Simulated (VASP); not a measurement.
# Os in VASP: relaxation of the atoms with PBEsol

Aim: the relaxation of the atoms of Os with PBEsol.

Everything below comes from runs of VASP 6.6.1. Logs are shortened: lines on timing, memory, paths and dates and some standing lists are left out, and cuts for length are marked.

## 1. The cell of the first run

The cell holds a slab with vacuum, 5 atoms: a = 2.734 Å, b = 2.734 Å, c = 28.639 Å, α = 90.00°, β = 90.00°, γ = 120.00°.

## 2. Relaxation of the atoms, PBEsol

The input, INCAR:

```
SYSTEM = Os
PREC = Accurate
ENCUT = 520
EDIFF = 1E-6
ISMEAR = 0
SIGMA = 0.1
LREAL = .FALSE.
LASPH = .TRUE.
NELM = 60
ALGO = Normal
ISIF = 2
LWAVE = .FALSE.
LCHARG = .FALSE.
LDIPOL = .TRUE.
IDIPOL = 3
DIPOL = 0.5 0.5 0.500
GGA = PS
IBRION = 2
NSW = 60
EDIFFG = -0.04
```

The input, KPOINTS:

```
regular mesh
0
G
  12 12 1
  0 0 0
```

The input, POSCAR:

```
Os
1.0
    2.7340999800      0.0000000000      0.0000000000
   -1.3670499900      2.3678000400      0.0000000000
    0.0000000000      0.0000000000     28.6393998385
Os
5
Selective dynamics
Direct
    0.3333333300      0.6666666700      0.3491693281  F F F
    0.6666666700      0.3333333300      0.4245846594  F F F
    0.3333333300      0.6666666700      0.5000000000  T T T
    0.6666666700      0.3333333300      0.5754153406  T T T
    0.3333333300      0.6666666700      0.6508306719  T T T
```

Potentials or basis: VASP PAW PBE potentials, release 64 (Os).

The run is started by

```bash
cat potpaw_PBE.64/Os/POTCAR > POTCAR
mpirun -np 1 vasp_std > vasp.out
```

OUTCAR:

```text
SYSTEM = Os
   PREC = Accurate
   ENCUT = 520
   EDIFF = 1E-6
   ISMEAR = 0
   LREAL = .FALSE.
   LASPH = .TRUE.
   NELM = 60
   ISIF = 2
   GGA = PS
   IBRION = 2
   NSW = 60
   EDIFFG = -0.04

 ion  position               nearest neighbor table
   1  0.333  0.667  0.349-   2 2.68   2 2.68   2 2.68
   2  0.667  0.333  0.425-   1 2.68   1 2.68   1 2.68   3 2.68   3 2.68   3 2.68
   3  0.333  0.667  0.500-   2 2.68   4 2.68   2 2.68   4 2.68   2 2.68   4 2.68
   4  0.667  0.333  0.575-   5 2.68   5 2.68   5 2.68   3 2.68   3 2.68   3 2.68
   5  0.333  0.667  0.651-   4 2.68   4 2.68   4 2.68

  LATTYP: Found a hexagonal cell.
 ALAT       =     2.7340999800
 C/A-ratio  =    10.4748912066

  Lattice vectors:

 A1 = (   2.7340999800,   0.0000000000,   0.0000000000)
 A2 = (  -1.3670499900,   2.3678000400,   0.0000000000)
 A3 = (   0.0000000000,   0.0000000000,  28.6393998385)

Analysis of symmetry for initial positions (statically):
=====================================================================
 Subroutine PRICEL returns:
 Original cell was already a primitive cell.

 Routine SETGRP: Setting up the symmetry group for a
 hexagonal supercell.

 Subroutine GETGRP returns: Found 12 space group operations
 (whereof 12 operations were pure point group operations)
 out of a pool of 24 trial point group operations.

The static configuration has the point symmetry D_3h.

Analysis of symmetry for dynamics (positions and initial velocities):
=====================================================================
 Subroutine PRICEL returns:
 Original cell was already a primitive cell.

 Routine SETGRP: Setting up the symmetry group for a
 hexagonal supercell.

 Subroutine GETGRP returns: Found 12 space group operations
 (whereof 12 operations were pure point group operations)
 out of a pool of 24 trial point group operations.

The dynamic configuration has the point symmetry D_3h.

[... 152 lines left out ...]

 number of electron      39.9999998 magnetization

 Free energy of the ion-electron system (eV)
  ---------------------------------------------------
  ext. energy  EPLUGINS =         0.00000000
  ---------------------------------------------------
  free energy    TOTEN  =       -58.34212493 eV

  energy without entropy =      -58.31465965  energy(sigma->0) =      -58.32839229

------------------------ aborting loop because EDIFF is reached ----------------------------------------

  FORCE on cell =-STRESS in cart. coord.  units (eV):
  Direction    XX          YY          ZZ          XY          YZ          ZX
  --------------------------------------------------------------------------------------
  -------------------------------------------------------------------------------------
  Total       -7.0915249     -7.0915249     -4.8161542      0.0000000     -0.0000000      0.0000000
  in kB      -61.2811475    -61.2811476    -41.6186167      0.0000000     -0.0000000      0.0000000
  external PRESSURE =     -54.7269706 kB  Pullay stress =       0.0000000 kB
[... 28 lines left out ...]
 number of electron      39.9999998 magnetization

------------------------ aborting loop because EDIFF is reached ----------------------------------------

 vacuum level on the upper side and lower side of the slab       (xc-potential included)        -0.069         0.053

  FORCE on cell =-STRESS in cart. coord.  units (eV):
  Direction    XX          YY          ZZ          XY          YZ          ZX
  --------------------------------------------------------------------------------------
  -------------------------------------------------------------------------------------
  Total       -6.2191284     -6.2191284     -3.3131929      0.0000000      0.0000000      0.0000000
  in kB      -53.7423653    -53.7423654    -28.6308326      0.0000000      0.0000000      0.0000000
  external PRESSURE =     -45.3718544 kB  Pullay stress =       0.0000000 kB
[... 176 lines left out ...]
  FREE ENERGIE OF THE ION-ELECTRON SYSTEM (eV)
  ---------------------------------------------------
  free  energy   TOTEN  =       -58.3914817953 eV

  energy  without entropy=      -58.3659253143  energy(sigma->0) =      -58.37870355

 dipolmoment           0.000000      0.000000      0.001745 electrons x Angstroem

--------------------------------------- Ionic step        7  -------------------------------------------

 number of electron      39.9999998 magnetization

------------------------ aborting loop because EDIFF is reached ----------------------------------------
[... 34 lines left out ...]
--------------------------------------- Ionic step        8  -------------------------------------------

 number of electron      39.9999998 magnetization

 dipolmoment           0.000000      0.000000     -0.003120 electrons x Angstroem

 Free energy of the ion-electron system (eV)
  ---------------------------------------------------
  ext. energy  EPLUGINS =         0.00000000
  ---------------------------------------------------
  free energy    TOTEN  =       -58.39251164 eV

  energy without entropy =      -58.36682312  energy(sigma->0) =      -58.37966738

 E-fermi :   0.1417     XC(G=0):  -6.0527

 val. band max:        0.1407134939   @ k =   0.4167  -0.0000   0.0000
 cond. band min:       0.1729603001   @ k =   0.3333  -0.0000   0.0000
 fundamental gap:      0.0322468062
 Fermi energy:         0.1417239836

 k-point     1 :       0.0000    0.0000    0.0000
  band No.  band energies     occupation
      1     -10.5324      2.00000
      2      -9.4084      2.00000
      3      -8.0622      2.00000
      4      -7.5453      2.00000
      5      -7.3569      2.00000
      6      -3.2661      2.00000
[... 502 lines left out ...]
     23       1.6536      0.00000
     24       1.7487      0.00000

------------------------ aborting loop because EDIFF is reached ----------------------------------------

 vacuum level on the upper side and lower side of the slab       (xc-potential included)        -0.111        -0.046

  FORCE on cell =-STRESS in cart. coord.  units (eV):
  Direction    XX          YY          ZZ          XY          YZ          ZX
  --------------------------------------------------------------------------------------
  -------------------------------------------------------------------------------------
  Total       -6.1588040     -6.1588040     -2.6990980      0.0000000      0.0000000      0.0000000
  in kB      -53.2210741    -53.2210741    -23.3241544      0.0000000      0.0000000      0.0000000
  external PRESSURE =     -43.2554342 kB  Pullay stress =       0.0000000 kB
[... 20 lines left out ...]
  FREE ENERGIE OF THE ION-ELECTRON SYSTEM (eV)
  ---------------------------------------------------
  free  energy   TOTEN  =       -58.3925116352 eV

  energy  without entropy=      -58.3668231153  energy(sigma->0) =      -58.37966738

 reached required accuracy - stopping structural energy minimisation

 vacuum level on the upper side and lower side of the slab         5.500         5.563
```

OSZICAR:

```text
N       E                     dE             d eps       ncg     rms          rms(c)
DAV:   1     0.302154562145E+03    0.30215E+03   -0.16689E+04   912   0.140E+03
DAV:   2    -0.302529699180E+02   -0.33241E+03   -0.32375E+03  1208   0.433E+02
DAV:   3    -0.596032235103E+02   -0.29350E+02   -0.27257E+02  1184   0.108E+02
[... 120 lines left out ...]
DAV:   5    -0.583925426407E+02    0.28717E-04   -0.81700E-04  1640   0.196E-01    0.355E-02
DAV:   6    -0.583925214425E+02    0.21198E-04   -0.42222E-04  1728   0.146E-01    0.236E-02
DAV:   7    -0.583925137470E+02    0.76955E-05   -0.12706E-04  1632   0.729E-02    0.959E-03
DAV:   8    -0.583925117786E+02    0.19685E-05   -0.24092E-05  1288   0.301E-02    0.364E-03
DAV:   9    -0.583925116352E+02    0.14333E-06   -0.34747E-06   904   0.144E-02
   8 F= -.58392512E+02 E0= -.58379667E+02  d E =-.297859E-03
```

CONTCAR:

```text
Os
   1.00000000000000
     2.7340999799999999    0.0000000000000000    0.0000000000000000
    -1.3670499899999999    2.3678000400000001    0.0000000000000000
     0.0000000000000000    0.0000000000000000   28.6393998385000010
  Os
     5
Selective dynamics
Direct
     0.3333333300000021    0.6666666699999979    0.3491693280999968   F   F   F
     0.6666666699999979    0.3333333300000021    0.4245846593999971   F   F   F
     0.3333333300000021    0.6666666699999979    0.4999953581081065   T   T   T
     0.6666666699999979    0.3333333300000021    0.5760423941139937   T   T   T
     0.3333333300000021    0.6666666699999979    0.6483974535447720   T   T   T

  0.00000000E+00  0.00000000E+00  0.00000000E+00
  0.00000000E+00  0.00000000E+00  0.00000000E+00
  0.00000000E+00  0.00000000E+00  0.00000000E+00
  0.00000000E+00  0.00000000E+00  0.00000000E+00
  0.00000000E+00  0.00000000E+00  0.00000000E+00
```

It used 950 s of CPU time on 1 thread of AMD EPYC 7R13 Processor (Zen 3), with other jobs on the host.

Results:

```yaml
Free_energy: -58.3925 eV
Energy_gained_by_relaxing: 10.1 meV/atom
Ionic_steps: 8
```

The path:
```
step  energy change (eV)  largest force on free atoms (eV/Å)  pressure (GPa)
   1              0.0000                              1.0708           -5.47
   2             -0.0440                              0.4400           -4.54
   3             -0.0465                              0.1915           -4.75
   4             -0.0487                              0.0870           -4.62
   5             -0.0489                              0.0698           -4.58
   6             -0.0494                              0.0619           -4.54
   7             -0.0501                              0.0803           -4.41
   8             -0.0504                              0.0218           -4.33
```

Final structure:
```
CELL_PARAMETERS angstrom
2.73410 0.00000 0.00000
-1.36705 2.36780 0.00000
0.00000 0.00000 28.63940
ATOMIC_POSITIONS crystal
Os 0.33333 0.66667 0.34917
Os 0.66667 0.33333 0.42458
Os 0.33333 0.66667 0.50000
Os 0.66667 0.33333 0.57604
Os 0.33333 0.66667 0.64840
```

Caveat: the bands computed are all filled at some k points, so no gap is given; the PAW data sets were made with another functional, which shifts forces and pressure a little; spin-orbit coupling is left out, which moves the levels of the heavy elements.

Checking the settings:

The output of the VASP run above holds a warning:

```
Your highest band is occupied at some k-points! Unless you are
performing a calculation for an insulator or semiconductor, without
unoccupied bands, you have included TOO FEW BANDS!! Please increase
the parameter NBANDS in file INCAR to ensure that the highest band
is unoccupied at all k-points. It is always recommended to include
a few unoccupied bands to accelerate the convergence of
molecular-dynamics runs (even for insulators or semiconductors),
since the presence of unoccupied bands improves wavefunction
prediction and helps to suppress 'band-crossings'.
```

With 24 bands the highest one wasn't always empty. A run without an empty band can't tell whether further states should be occupied, and if they should, its results are off.

So the calculation was run again with this line in the INCAR, and nothing else changed:

```
NBANDS = 34
```

The warning no longer appears.

|  | first run | second run |
| --- | --- | --- |
| energy per atom, σ → 0 (eV) | -11.6759 | -11.6759 |
| pressure (GPa) | -4.33 | -4.34 |

Here the values hardly move, which could only be known by checking.

Both runs used VASP 6.6.1, the later one in a build with local bug fixes. The second took 9.0 min on one core of an Intel Xeon 6975P-C, on a shared host.
